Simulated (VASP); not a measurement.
Here is a VASP 6.6.1 calculation.

The input INCAR:

```
ALGO = Normal ; EDIFF = 1E-6
ENCUT = 600 ; GGA = PE
GGA_COMPAT = False ; ISIF = 2
ISMEAR = -1 ; LASPH = True
LCHARG = False ; LREAL = False
LWAVE = False ; NBANDS = 19
NELM = 120 ; PREC = Accurate
SIGMA = 0.02
```

File KPOINTS:

```
k-points
0
Gamma
  8 8 8
```

Contents of POSCAR:

```
Mg2C
1.0
    0.0000000000      2.6624167453      2.7109105964
    2.6624167453      0.0000000000      2.7109105964
    2.6624167453      2.6624167453      0.0000000000
C Mg
1 2
Direct
    0.0000000000      0.0000000000      0.0000000000
    0.2500000000      0.2500000000      0.2500000000
    0.7500000000      0.7500000000      0.7500000000
```

Potentials or basis: VASP PAW PBE potentials, release 64 (C, Mg_sv).

The run is started by

```console
$ cat potpaw_PBE.64/C/POTCAR potpaw_PBE.64/Mg_sv/POTCAR > POTCAR
$ mpirun -np 1 vasp_std > vasp.out
```

Task: Predict the band gap on the k mesh.

Result: 0.69 eV, indirect (least direct gap 1.71 eV).

Task: Predict the pressure.

Result: 5.6 GPa.

Stress tensor (GPa, compression positive):
```
7.44 0.00 0.00
0.00 7.44 0.00
0.00 0.00 1.97
```

Caveat: the cell differs from its parent crystal (epitaxial xy strain -1.8%); the cutoff is under 1.25 times the usual one of these potentials, so pressure, stress and relaxed cells hold a basis-set (Pulay) error. A k mesh can miss the band edges.

Checking the settings:

A setting needs another look in the VASP run above. ENCUT = 600 eV leaves little margin over the default cutoff (ENMAX) of the Mg_sv potential. An incomplete basis shows most in the stress, where it acts as a false pressure (Pulay stress), and so also in a relaxed cell. The usual choice for stresses is about 1.3 times the largest ENMAX.

So the calculation was run again with this line in the INCAR, all else as before:

```
ENCUT = 650
```

|  | first run | second run |
| --- | --- | --- |
| pressure (GPa) | 5.61 | 5.25 |
| gap on the k mesh (eV) | 0.69 | 0.69 |

With the change the pressure falls by 0.36 GPa. As far as this setting goes, the second run's values are the better ones. The other settings and the input cell are as before, and weren't tested.

Both runs used VASP 6.6.1, the later one in a build with local bug fixes that don't change this comparison. The second took 38 s on one core of an Intel Xeon Platinum 8375C, on a shared host.
